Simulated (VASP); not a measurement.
# Sr(100): what the settings do to the level below the vacuum, part 5 of 5

How far does the level below the vacuum of Sr(100) depend on the numerical settings, and how far on the functional?

VASP 6.6.1, plane waves and PAW; the level of theory is named at each step.

So far, highest filled level below the vacuum (eV): step 2 (the base run, PBEsol) 2.51; step 12 (a lower cutoff, ENCUT 280, PBEsol) 2.50; step 13 (another smearing width, SIGMA 0.02, PBEsol) 2.49; step 14 (another smearing width, SIGMA 0.4, PBEsol) 2.50; step 16 (another level, functional LDA, disp none) 2.58.

## 17. Another level, functional PBE, disp none

This step: PBE; plane waves and PAW (Sr_sv) (VASP 6.6.1).

INCAR

```
SYSTEM = Sr
PREC = Normal
ENCUT = 350
EDIFF = 1E-06
NELM = 120
ISMEAR = 1
SIGMA = 0.1
LREAL = .FALSE.
ALGO = Normal
GGA = PE
NBANDS = 43
LORBIT = 11
LWAVE = .FALSE.
LCHARG = .FALSE.
KPAR = 4
IDIPOL = 3
LDIPOL = .TRUE.
DIPOL = 0.5 0.5 0.5
LVHAR = .TRUE.
LVACPOTAV = .TRUE.
```

POSCAR

```
Sr
1.0
    4.2992092296      0.0000000000      0.0000000000
    0.0000000000      4.2992092296      0.0000000000
    0.0000000000      0.0000000000     36.2400000000
Sr
7
Direct
    0.0000000000      0.0000000000      0.2483443709
    0.5000000000      0.5000000000      0.3322295806
    0.0000000000      0.0000000000      0.4161147903
    0.5000000000      0.5000000000      0.5000000000
    0.0000000000      0.0000000000      0.5838852097
    0.5000000000      0.5000000000      0.6677704194
    0.0000000000      0.0000000000      0.7516556291
```

KPOINTS

```
Automatic mesh
0
Gamma
6 6 1
0 0 0
```

Potentials, in the order of the species: Sr_sv (PBE family, release 64).

The run is started by

```
$ mpirun -np 4 vasp_std
```

The program printed:

```text
[banner, memory and clock lines left out]
running    4 mpi-ranks, on    1 nodes
[...]
LDA part: xc-table for (Slater+PW92), standard interpolation
 POSCAR, INCAR and KPOINTS ok, starting setup
[...]
entering main loop
       N       E                     dE             d eps       ncg     rms          rms(c)
DAV:   1     0.369529499848E+03    0.36953E+03   -0.27618E+04  1180   0.944E+02
DAV:   2     0.323973455952E+02   -0.33713E+03   -0.33199E+03   973   0.261E+02
DAV:   3    -0.587510518324E+01   -0.38272E+02   -0.37952E+02  1189   0.534E+01
DAV:   4    -0.110813363677E+02   -0.52062E+01   -0.51627E+01  1493   0.202E+01
[...]
DAV:  29    -0.106070234944E+02   -0.30478E-05   -0.32951E-07   610   0.181E-03    0.269E-03
DAV:  30    -0.106070254924E+02   -0.19980E-05   -0.22960E-07   567   0.200E-03    0.211E-03
DAV:  31    -0.106070261041E+02   -0.61165E-06   -0.67160E-08   583   0.953E-04
 [... a notice as in an earlier step ...]

   1 F= -.10607026E+02 E0= -.10602530E+02  d E =-.134891E-01
```

Run time: 32 s. Hardware: 4 MPI ranks of Intel Xeon 6975P-C (Granite Rapids), shared host; peak memory 1.2 GiB.

OUTCAR, selected parts (step 17):

```text
  Total       -1.2034157     -1.2034157     -1.1367358      0.0000000     -0.0000000      0.0000000
  in kB       -2.8784648     -2.8784648     -2.7189723      0.0000000     -0.0000000      0.0000000
  external PRESSURE =      -2.8253006 kB  Pullay stress =       0.0000000 kB

 POSITION                                       TOTAL-FORCE (eV/Angst)
 -----------------------------------------------------------------------------------
      0.00000      0.00000      9.00000        -0.000000     -0.000000      0.086376
      2.14960      2.14960     12.04000         0.000000      0.000000     -0.049019
      0.00000      0.00000     15.08000        -0.000000     -0.000000      0.019329
      2.14960      2.14960     18.12000        -0.000000     -0.000000      0.000000
      0.00000      0.00000     21.16000         0.000000      0.000000     -0.019329
      2.14960      2.14960     24.20000        -0.000000     -0.000000      0.049019
      0.00000      0.00000     27.24000         0.000000      0.000000     -0.086376
 -----------------------------------------------------------------------------------
    total drift:                                0.000000      0.000000      0.000000

  FREE ENERGIE OF THE ION-ELECTRON SYSTEM (eV)
  ---------------------------------------------------
  free  energy   TOTEN  =       -10.6070261041 eV

  energy  without entropy=      -10.5935370340  energy(sigma->0) =      -10.60252975

[... 2 parts as in an earlier step ...]

[... 1 further part left out ...]
[key lines of the parts left out:]
E-fermi :  -0.0480
```

Against the base run its depth below the vacuum changes by -0.04 eV.

## 18. Another level, functional RPBE, disp none

This step: RPBE; plane waves and PAW (Sr_sv) (VASP 6.6.1).

Edit INCAR of step 17 so:

```diff
@@ -9,3 +9,3 @@
 ALGO = Normal
-GGA = PE
+GGA = RP
 NBANDS = 43
```

POSCAR is that of step 17.

KPOINTS is that of step 17.

The run is started by

```
$ mpirun -np 4 vasp_std
```

The program printed:

```text
[... set-up lines as in an earlier step ...]
 entering main loop
       N       E                     dE             d eps       ncg     rms          rms(c)
DAV:   1     0.370899509379E+03    0.37090E+03   -0.27619E+04  1180   0.944E+02
DAV:   2     0.332280679055E+02   -0.33767E+03   -0.33253E+03   973   0.261E+02
DAV:   3    -0.480653707589E+01   -0.38035E+02   -0.37726E+02  1189   0.533E+01
DAV:   4    -0.987359768291E+01   -0.50671E+01   -0.50267E+01  1493   0.200E+01
[...]
DAV:  26    -0.946688535076E+01   -0.18057E-05   -0.69859E-07   634   0.203E-03    0.102E-02
DAV:  27    -0.946689008692E+01   -0.47362E-05   -0.33252E-06   706   0.506E-03    0.308E-03
DAV:  28    -0.946689079254E+01   -0.70562E-06   -0.24727E-07   623   0.168E-03
 [... a notice as in an earlier step ...]

   1 F= -.94668908E+01 E0= -.94624851E+01  d E =-.132172E-01
```

Wall time 29 s (4 MPI ranks); peak memory 1.3 GiB.

Parts of OUTCAR (step 18):

```text
  Total        0.4023752      0.4023752      0.4006901      0.0000000      0.0000000      0.0000000
  in kB        0.9624462      0.9624462      0.9584156      0.0000000      0.0000000      0.0000000
  external PRESSURE =       0.9611027 kB  Pullay stress =       0.0000000 kB

 POSITION                                       TOTAL-FORCE (eV/Angst)
 -----------------------------------------------------------------------------------
      0.00000      0.00000      9.00000        -0.000000     -0.000000      0.002122
      2.14960      2.14960     12.04000         0.000000     -0.000000     -0.048740
      0.00000      0.00000     15.08000        -0.000000      0.000000      0.019241
      2.14960      2.14960     18.12000        -0.000000      0.000000      0.000000
      0.00000      0.00000     21.16000         0.000000     -0.000000     -0.019241
      2.14960      2.14960     24.20000        -0.000000      0.000000      0.048740
      0.00000      0.00000     27.24000         0.000000      0.000000     -0.002122
 -----------------------------------------------------------------------------------
    total drift:                                0.000000      0.000000      0.000000

  FREE ENERGIE OF THE ION-ELECTRON SYSTEM (eV)
  ---------------------------------------------------
  free  energy   TOTEN  =        -9.4668907925 eV

  energy  without entropy=       -9.4536736059  energy(sigma->0) =       -9.46248506

[... 2 parts as in an earlier step ...]

[... 1 further part left out ...]
[key lines of the parts left out:]
E-fermi :   0.0372
```

Against the base run its depth below the vacuum changes by -0.11 eV.

## 19. Another level, functional optB88-vdW, disp nonlocal

This step: optB88-vdW; plane waves and PAW (Sr_sv) (VASP 6.6.1).

Edit INCAR of step 18 so:

```diff
@@ -9,3 +9,8 @@
 ALGO = Normal
-GGA = RP
+GGA = BO
+AGGAC = 0
+LUSE_VDW = .TRUE.
+PARAM1 = 0.1833333333
+PARAM2 = 0.22
+LASPH = .TRUE.
 NBANDS = 43
```

POSCAR is that of step 18.

KPOINTS is that of step 18.

The run is started by

```
$ mpirun -np 4 vasp_std
```

The program printed:

```text
[banner, memory and clock lines left out]
running    4 mpi-ranks, on    1 nodes
[...]
|                                                                             |
|               ----> ADVICE to this user running VASP <----                  |
|                                                                             |
|     You have switched on vdW-DFT.                                           |
|     This routine was written and supplied by Jiri Klimes. We recommend      |
|     that you carefully read and cite the following publications:            |
|       J. Klimes, D.R. Bowler, A. Michelides                                 |
|          J. Phys.: Cond Matt. 22 022201 (2010)                              |
|       J. Klimes, D.R. Bowler, A. Michelides                                 |
|          Phys. Rev. B. 83, 195131 (2011)                                    |
|     and references therein.                                                 |
|                                                                             |

 [... a notice as in an earlier step ...]

 LDA part: xc-table for (Slater+PW92), standard interpolation
 POSCAR, INCAR and KPOINTS ok, starting setup
[...]
entering main loop
       N       E                     dE             d eps       ncg     rms          rms(c)
DAV:   1     0.370211809427E+03    0.37021E+03   -0.27815E+04  1204   0.944E+02
DAV:   2     0.485856554368E+02   -0.32163E+03   -0.31667E+03   973   0.257E+02
DAV:   3     0.107014640399E+02   -0.37884E+02   -0.37568E+02  1245   0.516E+01
DAV:   4     0.564630716648E+01   -0.50552E+01   -0.50140E+01  1485   0.198E+01
[...]
DAV:  33     0.609443524211E+01   -0.14796E-05   -0.42043E-07   579   0.266E-03    0.474E-04
DAV:  34     0.609443394977E+01   -0.12923E-05   -0.30023E-07   579   0.139E-03    0.288E-04
DAV:  35     0.609443347581E+01   -0.47396E-06   -0.87314E-07   568   0.345E-03
 [... a notice as in an earlier step ...]

   1 F= 0.60944335E+01 E0= 0.60975944E+01  d E =-.948281E-02
```

It took 2.4 min on 4 MPI ranks; peak memory 2.7 GiB.

OUTCAR, selected parts (step 19):

```text
  Total       -2.4603609     -2.4603609     -2.3077178      0.0000000     -0.0000000     -0.0000000
  in kB       -5.8849673     -5.8849673     -5.5198583      0.0000000     -0.0000000     -0.0000000
  external PRESSURE =      -5.7632643 kB  Pullay stress =       0.0000000 kB

 POSITION                                       TOTAL-FORCE (eV/Angst)
 -----------------------------------------------------------------------------------
      0.00000      0.00000      9.00000        -0.000000      0.000000      0.140602
      2.14960      2.14960     12.04000        -0.000000     -0.000000     -0.034758
      0.00000      0.00000     15.08000         0.000000      0.000000      0.019293
      2.14960      2.14960     18.12000         0.000000      0.000000     -0.000000
      0.00000      0.00000     21.16000         0.000000      0.000000     -0.019293
      2.14960      2.14960     24.20000         0.000000      0.000000      0.034758
      0.00000      0.00000     27.24000        -0.000000     -0.000000     -0.140602
 -----------------------------------------------------------------------------------
    total drift:                                0.000000      0.000000      0.000000

  FREE ENERGIE OF THE ION-ELECTRON SYSTEM (eV)
  ---------------------------------------------------
  free  energy   TOTEN  =         6.0944334758 eV

  energy  without entropy=        6.1039162825  energy(sigma->0) =        6.09759441

[... 2 parts as in an earlier step ...]

[... 1 further part left out ...]
[key lines of the parts left out:]
E-fermi :  -0.1383
```

Against the base run its depth below the vacuum changes by +0.11 eV.

## 20. Another level, functional r2SCAN, disp none

This step: r2SCAN; plane waves and PAW (Sr_sv) (VASP 6.6.1).

Edit INCAR of step 19 so:

```diff
@@ -9,7 +9,3 @@
 ALGO = Normal
-GGA = BO
-AGGAC = 0
-LUSE_VDW = .TRUE.
-PARAM1 = 0.1833333333
-PARAM2 = 0.22
+METAGGA = R2SCAN
 LASPH = .TRUE.
```

POSCAR is that of step 19.

KPOINTS is that of step 19.

The run is started by

```
$ mpirun -np 4 vasp_std
```

The program printed:

```text
[banner, memory and clock lines left out]
running    4 mpi-ranks, on    1 nodes
[...]
[... a notice as in an earlier step ...]

 LDA part: xc-table for (None), standard interpolation
 POSCAR, INCAR and KPOINTS ok, starting setup
[...]
entering main loop
       N       E                     dE             d eps       ncg     rms          rms(c)
DAV:   1     0.256005978339E+03    0.25601E+03   -0.28342E+04  1180   0.964E+02
DAV:   2    -0.811245531362E+02   -0.33713E+03   -0.33198E+03   973   0.265E+02
DAV:   3    -0.122882266972E+03   -0.41758E+02   -0.41424E+02  1253   0.536E+01
DAV:   4    -0.131042952206E+03   -0.81607E+01   -0.81031E+01  1501   0.229E+01
[...]
DAV:  26    -0.104772662703E+03   -0.16139E-05   -0.27487E-07   586   0.230E-03    0.545E-04
DAV:  27    -0.104772665100E+03   -0.23973E-05   -0.21284E-07   578   0.215E-03    0.177E-04
DAV:  28    -0.104772665655E+03   -0.55488E-06   -0.15972E-07   578   0.213E-03
 [... a notice as in an earlier step ...]

   1 F= -.10477267E+03 E0= -.10477031E+03  d E =-.705648E-02
```

Run time: 78 s. Hardware: 4 MPI ranks; peak memory 1.4 GiB; 5.1 min of CPU time.

From OUTCAR (step 20):

```text
  Total       -0.3673108     -0.3673108     -0.1655434      0.0000000      0.0000000      0.0000000
  in kB       -0.8785752     -0.8785752     -0.3959653      0.0000000      0.0000000      0.0000000
  external PRESSURE =      -0.7177052 kB  Pullay stress =       0.0000000 kB

 POSITION                                       TOTAL-FORCE (eV/Angst)
 -----------------------------------------------------------------------------------
      0.00000      0.00000      9.00000        -0.000000      0.000000      0.031966
      2.14960      2.14960     12.04000        -0.000000     -0.000000     -0.050410
      0.00000      0.00000     15.08000         0.000000      0.000000      0.018783
      2.14960      2.14960     18.12000        -0.000000      0.000000      0.000000
      0.00000      0.00000     21.16000         0.000000      0.000000     -0.018783
      2.14960      2.14960     24.20000        -0.000000      0.000000      0.050410
      0.00000      0.00000     27.24000        -0.000000      0.000000     -0.031966
 -----------------------------------------------------------------------------------
    total drift:                                0.000000      0.000000      0.000000

  FREE ENERGIE OF THE ION-ELECTRON SYSTEM (eV)
  ---------------------------------------------------
  free  energy   TOTEN  =      -104.7726656549 eV

  energy  without entropy=     -104.7656091707  energy(sigma->0) =     -104.77031349

[... 2 parts as in an earlier step ...]

[... 1 further part left out ...]
[key lines of the parts left out:]
E-fermi :  -0.0467
```

Against the base run its depth below the vacuum changes by -0.00 eV.

## 21. Comparing the runs

Times are for 4 MPI ranks of Intel Xeon 6975P-C (Granite Rapids), shared host. Results by setting:

```tsv
no.	functional	highest filled level below the vacuum (eV)	time	memory (GiB)
1	LDA	2.585	31 s	1.1
2	PBE	2.468	32 s	1.2
3	RPBE	2.395	29 s	1.3
4	optB88-vdW	2.610	2.4 min	2.7
5	r2SCAN	2.502	78 s	1.4
```

## 22. All runs together

This step: slab, study of settings, base PBEsol; plane waves and PAW (VASP 6.6.1).

This step runs nothing: it gathers the runs above.

This step gave:

| Property | Result |
| --- | --- |
| highest filled level below the vacuum | 2.505 eV |

Energies of other functionals are not comparable and are left out. All runs:

```tsv
change from the base run	level below the vacuum (eV)	shift (eV)	energy change (meV/atom)	core seconds
base	2.505	0	0	128
mesh 3 x 3	2.534	0.028	30	36.8
mesh 3 x 3	2.534	0.028	30	36.8
mesh 9 x 9	2.527	0.022	-5.5	168
vacuum 5 A	-	-	-34.2	69.6
vacuum 8 A	-	-	-0.3	75.2
vacuum 24 A	2.506	0.001	0	156
cutoff 210 eV	2.498	-0.007	-10.5	49.6
cutoff 280 eV	2.502	-0.003	-2.5	84
smearing 0.02 eV	2.493	-0.013	0.7	112
smearing 0.4 eV	2.496	-0.009	-3.7	180
LDA	2.585	0.08	-	124
PBE	2.468	-0.037	-	128
RPBE	2.395	-0.11	-	116
optB88-vdW	2.61	0.105	-	580
r2SCAN	2.502	-0.003	-	312
```

## 23. Summary of results

| Item | Value |
| --- | --- |
| highest filled level below the vacuum | 2.51 eV |

What this shows: The base run puts the highest filled level 2.51 eV below the vacuum at the upper face. Among the meshes tried the largest shift is 0.03 eV (mesh 3 x 3, at 0.29 times the cost). The vacuum widths shift it by about 0.01 eV or less. The lower cutoffs shift it by about 0.01 eV or less. Among the smearing widths the largest shift is -0.01 eV (smearing 0.02 eV, at 0.88 times the cost). With vacuum 5 A and vacuum 8 A the program printed no vacuum level, so no level is given there, and the line on vacuum widths holds for the others alone. The functionals span 0.22 eV, from RPBE to optB88-vdW. The program warns that it found no field-free region at its default tolerance, also in runs whose level could not be checked against a flat part of the potential; that adds doubt to those levels. The thickness of the slab was not varied, and the small cell can't reconstruct. Costs come from a shared host, and the base run also writes a finer density of states, so small ratios mean little. All runs hold the atoms as cut and share one family of PAW data sets, so relaxation and each functional's own lattice are left out. LASPH is on in the runs with optB88-vdW and r2SCAN and off in those with LDA, PBE, PBEsol and RPBE, so these rows differ in more than the functional. In 1 of the runs the program warns that the highest band is occupied, so too few bands may distort their numbers, and shifts that rest on them are no clean test of a setting.

## A check: too few bands

The run discussed here is shown in an earlier part, not in this one.

The log of the single point of Sr at PBEsol with SIGMA = 0.4 has this warning:

```text
 -----------------------------------------------------------------------------
|                                                                             |
|               ----> ADVICE to this user running VASP <----                  |
|                                                                             |
|     Your highest band is occupied at some k-points! Unless you are          |
|     performing a calculation for an insulator or semiconductor, without     |
|     unoccupied bands, you have included TOO FEW BANDS!! Please increase     |
|     the parameter NBANDS in file INCAR to ensure that the highest band      |
|     is unoccupied at all k-points. It is always recommended to include      |
|     a few unoccupied bands to accelerate the convergence of                 |
|     molecular-dynamics runs (even for insulators or semiconductors),        |
|     since the presence of unoccupied bands improves wavefunction            |
|     prediction and helps to suppress 'band-crossings'.                      |
|                                                                             |
 -----------------------------------------------------------------------------
```

With 43 bands, the top one holds electrons at some k points. With no empty band above it, the run can't tell whether further states should hold some too. If they should, the Fermi level and all that follows from it are off.

The log of the same run has this warning:

```text
 -----------------------------------------------------------------------------
|                                                                             |
|           W    W    AA    RRRRR   N    N  II  N    N   GGGG   !!!           |
|           W    W   A  A   R    R  NN   N  II  NN   N  G    G  !!!           |
|           W    W  A    A  R    R  N N  N  II  N N  N  G       !!!           |
|           W WW W  AAAAAA  RRRRR   N  N N  II  N  N N  G  GGG   !            |
|           WW  WW  A    A  R   R   N   NN  II  N   NN  G    G                |
|           W    W  A    A  R    R  N    N  II  N    N   GGGG   !!!           |
|                                                                             |
|     Did not find any points to average over, which means that no vacuum     |
|     field-free region was found. Please increase the size of  your cell     |
|     in the dimension of the dipole correction to obtain accurate            |
|     workfunction values.                                                    |
|                                                                             |
 -----------------------------------------------------------------------------
```

Levels are measured from the potential in the vacuum, so it has to be flat there. Widening the vacuum shows whether it was wide enough.

The rerun has more bands and has 16 Å more vacuum, with the slab unchanged. Changes to INCAR:

```diff
-NBANDS = 43
+NBANDS = 72
```

Before and after:

| run | bands | cell height (Å) | work function, upper face (eV) | wall time |
| --- | --- | --- | --- | --- |
| first run | 43 | 36.2 | 2.496 | 45 s |
| the same again | 43 | 36.2 | 2.496 | 90 s |
| test | 56 | 44.2 | 2.496 | 88 s |
| rerun | 72 | 52.2 | 2.495 | 2.3 min |

The last two rows agree within 0.001 eV, so these results are converged in these settings to about that. The warning on the bands is gone from the rerun's log. The rerun's log still has the warning on the vacuum. The first run was on 4 MPI ranks of Intel Xeon 6975P-C (Granite Rapids), shared host. The new runs used another build of VASP 6.6.1, on 4 MPI ranks of AMD EPYC (Zen 3) in a virtual machine, shared host.

The work function at the upper face goes from 2.496 to 2.495 eV (0.0 %). The other numbers above are still those of the first settings.

[Lines on the potential files, build, host, timing and source positions are cut from VASP's logs without a mark.]

[Logs are printed without paths, hosts, clocks, repeated set-up lines and the standing remarks that a program may print on its own settings, such as how far it seeks lower states.]

[Hosts, paths, dates, database ids (printed as entryN), source tags and the programs' standing remarks are cut or masked in the printed files.]

[Runs that stopped without an error message from VASP are left out.]

[In band tables of VASP the shares of atoms and orbitals are scaled to a sum of 1 inside the atoms' spheres.]
